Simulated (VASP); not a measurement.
# Quasiparticle energies of InAs in VASP

Wanted: how far GW moves the Kohn-Sham levels of InAs. The cell is of the zinc-blende type, one of the forms listed for this formula. The start is a cell from a database of measured crystal structures.

Method: PBE; plane waves and PAW (In_d_GW, As_GW), in the first sound run; inputs show where later runs differ, in VASP 6.6.1.

Most raw output is cut from this account.

The database entry behind the starting cell differs from later determinations by our own check (about 0.4 % short), so it need not match the best structure at ambient conditions.

## 1. The structure

It takes space group F-43m (No. 216, cubic). The conventional cell has a = 6.036 Å, b = 6.036 Å, c = 6.036 Å, α = 90.00°, β = 90.00°, γ = 90.00°. Nearest to In lie 4 As at 2.61 Å. Nearest to As lie 4 In at 2.61 Å. Farther neighbours are not listed.

Structure file:

```cif
data_structure
_symmetry_space_group_name_H-M 'F-43m'
_symmetry_Int_Tables_number 216
_cell_length_a 6.0360
_cell_length_b 6.0360
_cell_length_c 6.0360
_cell_angle_alpha 90.000
_cell_angle_beta 90.000
_cell_angle_gamma 90.000
_cell_volume 219.91
loop_
_atom_site_label
_atom_site_type_symbol
_atom_site_symmetry_multiplicity
_atom_site_Wyckoff_symbol
_atom_site_fract_x
_atom_site_fract_y
_atom_site_fract_z
_atom_site_occupancy
In1 In 4 a 0.00000 0.00000 0.00000 1
As1 As 4 c 0.25000 0.25000 0.25000 1
```

## 2. Ground state

The orbitals come from a self-consistent PBE run with a tight EDIFF and a narrow smearing. KPOINTS_OPT adds the bands along a path, which shows whether the mesh holds the band edges.

INCAR

```
SYSTEM = InAs
PREC = Accurate
ENCUT = 300
EDIFF = 1E-08
NELM = 100
ISMEAR = 0
SIGMA = 0.01
LREAL = .FALSE.
ALGO = Normal
GGA = PE
NBANDS = 15
LORBIT = 11
LWAVE = .TRUE.
LCHARG = .FALSE.
KPAR = 4
```

POSCAR

```
InAs
1.0
    0.0000000000      3.0180000000      3.0180000000
    3.0180000000      0.0000000000      3.0180000000
    3.0180000000      3.0180000000      0.0000000000
In As
1 1
Direct
    0.0000000000      0.0000000000      0.0000000000
    0.7500000000      0.7500000000      0.7500000000
```

KPOINTS

```
Automatic mesh
0
Gamma
6 6 6
0 0 0
```

KPOINTS_OPT

```
Line mode
12
Line-mode
Reciprocal
  0.00000000   0.00000000   0.00000000 GAMMA
  0.50000000   0.00000000   0.50000000 X

  0.50000000   0.00000000   0.50000000 X
  0.50000000   0.25000000   0.75000000 W

  0.50000000   0.25000000   0.75000000 W
  0.37500000   0.37500000   0.75000000 K

  0.37500000   0.37500000   0.75000000 K
  0.00000000   0.00000000   0.00000000 GAMMA

  0.00000000   0.00000000   0.00000000 GAMMA
  0.50000000   0.50000000   0.50000000 L

  0.50000000   0.50000000   0.50000000 L
  0.62500000   0.25000000   0.62500000 U

  0.62500000   0.25000000   0.62500000 U
  0.50000000   0.25000000   0.75000000 W

  0.50000000   0.25000000   0.75000000 W
  0.50000000   0.50000000   0.50000000 L

  0.50000000   0.50000000   0.50000000 L
  0.37500000   0.37500000   0.75000000 K

  0.62500000   0.25000000   0.62500000 U
  0.50000000   0.00000000   0.50000000 X
```

PAW data sets: In_d_GW and As_GW (PBE family, release 64).

The run is started by

```bash
$ mpirun -np 4 vasp_std
```

The job ended after 23 s (4 MPI ranks of AMD EPYC 7R43, shared host; peak memory 0.46 GiB).

The k-mesh is coarse for a metal.

Numbers from this step:

* free energy (TOTEN): -7.606 eV
* Fermi energy: 3.555 eV
* pressure: 4.185 GPa

The highest empty bands on the path are converged less tightly, to about 0.1 eV. The electronic bands at the labelled points (eV, zero at the Fermi level; # counts the bands kept):

| point | #1 | #2 | #3 | #4 | #5 | #6 | #7 |
| --- | --- | --- | --- | --- | --- | --- | --- |
| Γ | -0.19 | 0.00 | 0.00 | 0.00 | 3.90 | 3.90 | 3.90 |
| 0.45 of the way | -3.40 | -1.29 | -1.29 | 2.40 | 2.73 | 5.95 | 5.95 |
| X | -5.87 | -2.35 | -2.35 | 1.53 | 2.05 | 9.21 | 9.29 |
| 0.45 of the way | -5.82 | -2.64 | -2.61 | 2.32 | 2.77 | 7.60 | 7.86 |
| W | -5.73 | -2.98 | -2.90 | 4.22 | 4.29 | 5.00 | 6.07 |
| 0.55 of the way | -5.73 | -3.23 | -2.33 | 2.78 | 4.31 | 6.19 | 6.84 |
| K | -5.74 | -3.30 | -1.97 | 2.10 | 4.27 | 7.32 | 7.42 |
| 0.55 of the way | -3.80 | -1.80 | -0.48 | 2.23 | 4.31 | 4.64 | 5.17 |
| Γ | -0.19 | 0.00 | 0.00 | 0.00 | 3.90 | 3.90 | 3.90 |
| 0.55 of the way | -4.02 | -0.65 | -0.65 | 1.21 | 4.66 | 4.66 | 5.44 |
| L | -5.80 | -1.00 | -1.00 | 0.95 | 4.67 | 4.67 | 6.86 |
| 0.45 of the way | -5.70 | -2.42 | -1.35 | 2.23 | 4.31 | 5.51 | 6.92 |
| U | -5.74 | -3.30 | -1.97 | 2.10 | 4.27 | 7.32 | 7.42 |
| 0.55 of the way | -5.73 | -3.19 | -2.45 | 3.03 | 4.32 | 5.93 | 6.66 |
| W | -5.73 | -2.98 | -2.90 | 4.22 | 4.29 | 5.00 | 6.07 |
| 0.45 of the way | -5.65 | -2.89 | -1.78 | 2.97 | 4.05 | 5.80 | 7.23 |
| L | -5.80 | -1.00 | -1.00 | 0.95 | 4.67 | 4.67 | 6.86 |
| 0.45 of the way | -5.70 | -2.42 | -1.35 | 2.23 | 4.31 | 5.51 | 6.92 |
| K | -5.74 | -3.30 | -1.97 | 2.10 | 4.27 | 7.32 | 7.42 |
| jump to U | -5.74 | -3.30 | -1.97 | 2.10 | 4.27 | 7.32 | 7.42 |
| 0.55 of the way | -5.84 | -2.71 | -2.27 | 1.78 | 2.56 | 8.37 | 8.68 |
| X | -5.87 | -2.35 | -2.35 | 1.53 | 2.05 | 9.21 | 9.29 |

Of the projections kept (In, As), the largest for each band there; the rest of the weight can lie on other orbitals:

| point | #1 | #2 | #3 | #4 | #5 | #6 | #7 |
| --- | --- | --- | --- | --- | --- | --- | --- |
| Γ | In 0.54 | As 0.75 | As 0.75 | As 0.75 | In 0.83 | In 0.83 | In 0.83 |
| X | In 0.74 | As 0.63 | As 0.63 | In 0.68 | In 0.66 | As 0.76 | In 0.56 |
| W | In 0.75 | As 0.63 | As 0.58 | As 0.52 | As 0.67 | In 0.72 | In 0.74 |
| K | In 0.74 | As 0.60 | As 0.64 | In 0.66 | As 0.53 | In 0.63 | In 0.57 |
| Γ | In 0.54 | As 0.75 | As 0.75 | As 0.75 | In 0.83 | In 0.83 | In 0.83 |
| L | In 0.64 | As 0.67 | As 0.68 | In 0.65 | In 0.72 | In 0.72 | As 0.62 |

Of the bands kept, 1 crosses the Fermi level on this path.

## 3. Orbitals for a start with a gap

A hybrid converges faster from good orbitals, so a cheap PBE run writes WAVECAR first.

INCAR, as its differences from that of step 2:

```diff
@@ -3,3 +3,3 @@
 ENCUT = 300
-EDIFF = 1E-08
+EDIFF = 1E-05
 NELM = 100
```

POSCAR is that of step 2.

KPOINTS is that of step 2.

The run is started by

```bash
$ mpirun -np 4 vasp_std
```

Wall time 3.8 s (4 MPI ranks); peak memory 0.43 GiB.

Numbers from this step:

```
pressure : 4.199 GPa
```

The run ends at a pressure of 4.20 GPa.

## 4. A start with a gap

This step: HSE06; plane waves and PAW (In_d_GW, As_GW) (VASP 6.6.1).

The start has no gap on this mesh, and GW would treat it as a metal, so HSE06 supplies the orbitals. A small SIGMA keeps every occupation at zero or full.

INCAR

```
SYSTEM = InAs
PREC = Accurate
ENCUT = 300
EDIFF = 1E-08
NELM = 100
ISMEAR = 0
SIGMA = 0.01
LREAL = .FALSE.
ALGO = Normal
LHFCALC = .TRUE.
AEXX = 0.25
GGA = PE
HFSCREEN = 0.2
LASPH = .TRUE.
NBANDS = 15
PRECFOCK = Fast
LORBIT = 11
LWAVE = .TRUE.
LCHARG = .FALSE.
KPAR = 4
```

POSCAR is that of step 3.

KPOINTS is that of step 3.

The run starts from files that an earlier step left in the folder.

The run is started by

```bash
$ mpirun -np 4 vasp_std
```

Wall time 9.6 min (4 MPI ranks); peak memory 0.81 GiB.

The gap is read at the computed k points alone, so it is an upper bound if they miss the band edges. The PAW data sets were made with PBE, which is usual practice but a small mismatch for other functionals.

Numbers from this step:

| Quantity | Value |
| --- | --- |
| free energy (TOTEN) | -9.147 eV |
| Fermi energy | 3.222 eV |
| gap on the k-mesh | 0.5421 eV |
| least direct gap on the k-mesh | 0.5421 eV |

## 5. Empty bands

The next step needs empty bands that the ground-state run didn't converge, so the Hamiltonian is diagonalised exactly for NBANDS bands, in a single step. LOPTICS writes the k-derivatives of the orbitals (WAVEDER), which give the long-wavelength limit of the screening.

INCAR

```
SYSTEM = InAs
PREC = Accurate
ENCUT = 300
ISMEAR = 0
SIGMA = 0.01
LREAL = .FALSE.
LHFCALC = .TRUE.
AEXX = 0.25
GGA = PE
HFSCREEN = 0.2
LASPH = .TRUE.
NBANDS = 304
PRECFOCK = Fast
ALGO = Exact
NELM = 1
LWAVE = .TRUE.
LCHARG = .FALSE.
LOPTICS = .TRUE.
NEDOS = 1000
CSHIFT = 0.1
```

POSCAR is that of step 4.

KPOINTS is that of step 4.

The run starts from files that an earlier step left in the folder.

The run is started by

```bash
$ mpirun -np 4 vasp_std
```

Run time: 25 min. Hardware: 4 MPI ranks; peak memory 1.1 GiB; 1.7 h of CPU time.

WAVECAR now holds 304 bands for 18 electrons. Its independent-particle dielectric tensor has xx, yy, zz = 41.4, 41.4, 41.4 on this mesh, which isn't tested for convergence in mesh or bands and lacks local fields. A value this large is set by the few k points at the smallest gap, and it enters the screening of any GW step.

## 6. evGW0

This step: evGW0 on HSE06; plane waves and PAW (In_d_GW, As_GW) (VASP 6.6.1).

The lowest NBANDSGW levels in G are updated for four passes while W stays fixed, so the result depends less on the starting levels.

INCAR

```
SYSTEM = InAs
PREC = Accurate
ENCUT = 300
ISMEAR = 0
SIGMA = 0.01
LREAL = .FALSE.
LHFCALC = .TRUE.
AEXX = 0.25
GGA = PE
HFSCREEN = 0.2
LASPH = .TRUE.
NBANDS = 304
PRECFOCK = Fast
ALGO = EVGW0
NELMGW = 4
ENCUTGW = 180
NOMEGA = 48
NBANDSGW = 20
LWAVE = .FALSE.
LCHARG = .FALSE.
```

POSCAR is that of step 5.

KPOINTS is that of step 5.

The WAVECAR or CHGCAR of an earlier step is read.

The run is started by

```bash
$ mpirun -np 4 vasp_std
```

Elapsed: 62 min, on 4 MPI ranks; peak memory 2.4 GiB; 4.1 h of CPU time.

This step gave:

| Item | Value |
| --- | --- |
| quasiparticle gap on the mesh | 0.7167 eV |
| smallest direct quasiparticle gap on the mesh | 0.7167 eV |
| gap of the starting orbitals on the mesh | 0.5421 eV |

QP gap by iteration, by row:

| iteration | gap (eV) | direct gap (eV) |
| --- | --- | --- |
| 1 | 0.6926 | 0.6926 |
| 2 | 0.713 | 0.713 |
| 3 | 0.7161 | 0.7161 |
| 4 | 0.7167 | 0.7167 |

GW takes the gap from 0.542 to 0.717 eV. Spin-orbit coupling is left out. The value holds for 304 bands, ENCUTGW = 180 eV and this mesh, and isn't shown to be converged in them. VASP warns that the automatic setting of its frequency mesh failed and advises more k points, so the value is in doubt.

## 7. evGW

This step: evGW on HSE06; plane waves and PAW (In_d_GW, As_GW) (VASP 6.6.1).

The levels are updated in both G and W; wider gaps weaken the screening and open the gap further.

INCAR, as its differences from that of step 6:

```diff
@@ -13,3 +13,3 @@
 PRECFOCK = Fast
-ALGO = EVGW0
+ALGO = EVGW
 NELMGW = 4
```

POSCAR is that of step 6.

KPOINTS is that of step 6.

The run is started by

```bash
$ mpirun -np 4 vasp_std
```

The job ended after 81 min (4 MPI ranks; peak memory 2.5 GiB).

Numbers from this step:

| Property | Result |
| --- | --- |
| quasiparticle gap on the mesh | 0.7192 eV |
| smallest direct quasiparticle gap on the mesh | 0.7192 eV |

QP gap by iteration, by row:

| iteration | gap (eV) | direct gap (eV) |
| --- | --- | --- |
| 1 | 0.6926 | 0.6926 |
| 2 | 0.7144 | 0.7144 |
| 3 | 0.7181 | 0.7181 |
| 4 | 0.7192 | 0.7192 |

GW takes the gap from 0.542 to 0.719 eV. That is +2 meV against evGW0 on HSE06. Spin-orbit coupling is left out. The value holds for 304 bands, ENCUTGW = 180 eV and this mesh, and isn't shown to be converged in them. VASP warns that the automatic setting of its frequency mesh failed and advises more k points, so the value is in doubt.

## 8. QPGW0

This step: QPGW0 on HSE06; plane waves and PAW (In_d_GW, As_GW) (VASP 6.6.1).

Here the orbitals are updated too, by diagonalising a Hermitian self-energy in the bands up to NBANDSGW.

INCAR, as its differences from that of step 7:

```diff
@@ -13,3 +13,3 @@
 PRECFOCK = Fast
-ALGO = EVGW
+ALGO = QPGW0
 NELMGW = 4
@@ -17,3 +17,3 @@
 NOMEGA = 48
-NBANDSGW = 20
+NBANDSGW = 28
 LWAVE = .FALSE.
```

POSCAR is that of step 7.

KPOINTS is that of step 7.

The run is started by

```bash
$ mpirun -np 4 vasp_std
```

It took 47 min on 4 MPI ranks.

The run was cut off at its time limit.

More ranks or a longer limit would be the way on.

## 9. Summary

This step: GW series: evGW0 on HSE06, evGW on HSE06; plane waves and PAW (VASP 6.6.1).

No new run; the numbers come from the runs before.

Cost is wall time times ranks on a shared host, with the step that makes the empty bands. GW runs:

| level | bands | ENCUTGW (eV) | NOMEGA | k mesh | starting gap (eV) | quasiparticle gap (eV) | direct gap (eV) | cost (core minutes) |
| --- | --- | --- | --- | --- | --- | --- | --- | --- |
| evGW0 on HSE06 | 304 | 180 | 48 | 6x6x6 | 0.5421 | 0.7167 | 0.7167 | 346.2 |
| evGW on HSE06 | 304 | 180 | 48 | 6x6x6 | 0.5421 | 0.7192 | 0.7192 | 422.7 |

## 10. Outcome

- evGW0 on HSE06, 304 bands, ENCUTGW 180 eV, NOMEGA 48, mesh 6×6×6: 0.542 → 0.717 eV
- evGW on HSE06, 304 bands, ENCUTGW 180 eV, NOMEGA 48, mesh 6×6×6: 0.542 → 0.719 eV

What this shows: evGW0 gives a quasiparticle gap of 0.717 eV on the mesh, 0.17 eV over the HSE06 gap on the same mesh. On this mesh the starting valence top lies at Γ and the conduction bottom at Γ, so the starting gap is direct. Over the final values of the levels run here the gap spans 0.717 to 0.719 eV. In evGW0 the first pass, which is the one-shot result, gives 0.693 eV and pass 4 gives 0.717 eV; the last pass changed the gap by +1 meV, so the loop is converged. In evGW the first pass, which is the one-shot result, gives 0.693 eV and pass 4 gives 0.719 eV; the last pass changed the gap by +1 meV, so the loop is converged. Bands, response cutoff and mesh weren't tested for convergence, and band edges off the mesh aren't seen. The QPGW0 run ended without a result (timeout). The orbitals give an independent-particle dielectric component as large as 41 on this mesh, so the screening is unlikely to be converged. In In_d_GW the d shell is in the valence without all the semicore s and p states of the same shell; those stay frozen in the core, and how far that moves the GW gap wasn't tested here. Spin-orbit coupling is left out; with In and As in the cell it can split or shift band edges, by an amount that depends on which atoms form them and isn't tested here. The given cell is kept, although it stands at +4.2 GPa at PBE and ENCUT = 300 eV, which holds the mismatch of the given cell with this functional and any basis-set error. VASP warned that the automatic setting of its frequency mesh failed, and advised more k points, in all GW runs. Those values are in doubt. Not tabulated here, as repeats of values shown or as unfit to read for their mesh, reference level or band range: eps2 curves (empty bands); eps1 curves and static values (empty bands).

## Following up the warning on the frequency grid

The log of the run of step 7 flags a fault:

```text
 -----------------------------------------------------------------------------
|                                                                             |
|           W    W    AA    RRRRR   N    N  II  N    N   GGGG   !!!           |
|           W    W   A  A   R    R  NN   N  II  NN   N  G    G  !!!           |
|           W    W  A    A  R    R  N N  N  II  N N  N  G       !!!           |
|           W WW W  AAAAAA  RRRRR   N  N N  II  N  N N  G  GGG   !            |
|           WW  WW  A    A  R   R   N   NN  II  N   NN  G    G                |
|           W    W  A    A  R    R  N    N  II  N    N   GGGG   !!!           |
|                                                                             |
|     Automatic setting of frequency mesh for GW failed. Frequency mesh       |
|     properly not suitable for determining QP energies. Consider             |
|     increasing number of kpoints.                                           |
|                                                                             |
 -----------------------------------------------------------------------------
```

With NOMEGA = 48 and the range left to VASP, the grid reaches 205 eV, and near 10 eV its points lie 0.76 eV apart. Its first step, 0.25 eV, is too large beside a starting gap of 0.54 eV. The warning suggests more k points, but the grid itself can be refined on the same mesh. A coarse grid also brings a wide broadening, because the default CSHIFT goes as OMEGAMAX/NOMEGA, and that shifts the quasiparticle levels.

The cure is more frequencies, with the end of the grid's dense part (OMEGAMAX) set by hand. CSHIFT is fixed as well, or the broadening would change with every grid. After a fresh ground state and empty bands, the GW step runs with these changes:

```diff
-NOMEGA = 48
+NOMEGA = 384
+MAXMEM = 1400
+OMEGAMAX = 30
+CSHIFT = 0.2
```

MAXMEM only caps each rank's memory. Started by `mpirun -np 19 vasp_std`, it gives these band edges in OUTCAR:

```text
 k-point   1 :       0.0000    0.0000    0.0000
  band No. old QP-enery  QP-energies   sigma(KS)   T+V_ion+V_H  V^pw_x(r,r')   Z            occupation Imag(sigma)
    ...
      9       2.8471       2.8436     -12.2684      15.1109     -13.1074       0.7605       2.0000       0.0127
     10       3.5558       3.5527     -10.4764      14.0281      -7.0119       0.7746       0.0000      -0.0606
```

One finer run alone wouldn't show convergence, so it is part of a series:

| run | NOMEGA | OMEGAMAX (eV) | CSHIFT (eV) | spacing near 10 eV (eV) | grid warning | gap (eV) | wall time |
| --- | --- | --- | --- | --- | --- | --- | --- |
| first run | 48 | default | default | 0.76 | yes | 0.719 | 81 min |
| the same again | 48 | default | default | 0.76 | yes | 0.718 | 20 min |
| test | 192 | 30 | 0.4 | 0.19 | no | 0.743 | 17 min |
| test | 192 | 30 | 0.2 | 0.19 | no | 0.709 | 18 min |
| rerun | 384 | 30 | 0.2 | 0.15 | no | 0.709 | 22 min |
| test | 384 | 30 | 0.1 | 0.15 | no | 0.697 | 22 min |

Doubling the grid from 192 to 384 points moves the gap by under 1 meV, and the warning is gone. Halving the broadening from 0.4 to 0.2 eV moves it by 34 meV, and halving it again by 12 meV. The rerun is thus converged in the frequency integration to about 0.03 eV. The first run was on 4 MPI ranks of AMD EPYC 7R43 (Zen 3), shared host. The new runs used another build of VASP 6.6.1, on 19 MPI ranks of AMD EPYC (Zen 5) in a virtual machine, shared host.

Both GW runs, repeated in this way:

| run | first gap (eV) | rerun (eV) | change (eV) | NOMEGA | last doubling (eV) | wall time, on various hosts |
| --- | --- | --- | --- | --- | --- | --- |
| evGW0 on HSE06 (step 6) | 0.717 | 0.709 | -0.008 | 48 → 384 | 0.000 | 62 min (4 ranks) → 35 min (19 ranks) |
| evGW on HSE06 (step 7) | 0.719 | 0.709 | -0.010 | 48 → 384 | 0.000 | 81 min (4 ranks) → 22 min (19 ranks) |

The largest change is 0.010 eV, so the coarse grid happened to matter little for the gaps themselves, which only the reruns could show. Differences between these gaps change by up to 0.002 eV. Convergence in the bands, the response cutoff and the k mesh is a separate matter, which this test doesn't settle.

[Lines on the potential files, build, host, timing and source positions are cut from VASP's logs without a mark.]

[Logs are printed without paths, hosts, clocks, repeated set-up lines and the standing remarks that a program may print on its own settings, such as how far it seeks lower states.]

[Hosts, paths, dates, database ids (printed as entryN), source tags and the programs' standing remarks are cut or masked in the printed files.]

[Pressures printed for these runs are not shown converged in the cutoff: they can be off by several GPa and have the wrong sign.]

[In band tables of VASP the shares of atoms and orbitals are scaled to a sum of 1 inside the atoms' spheres.]
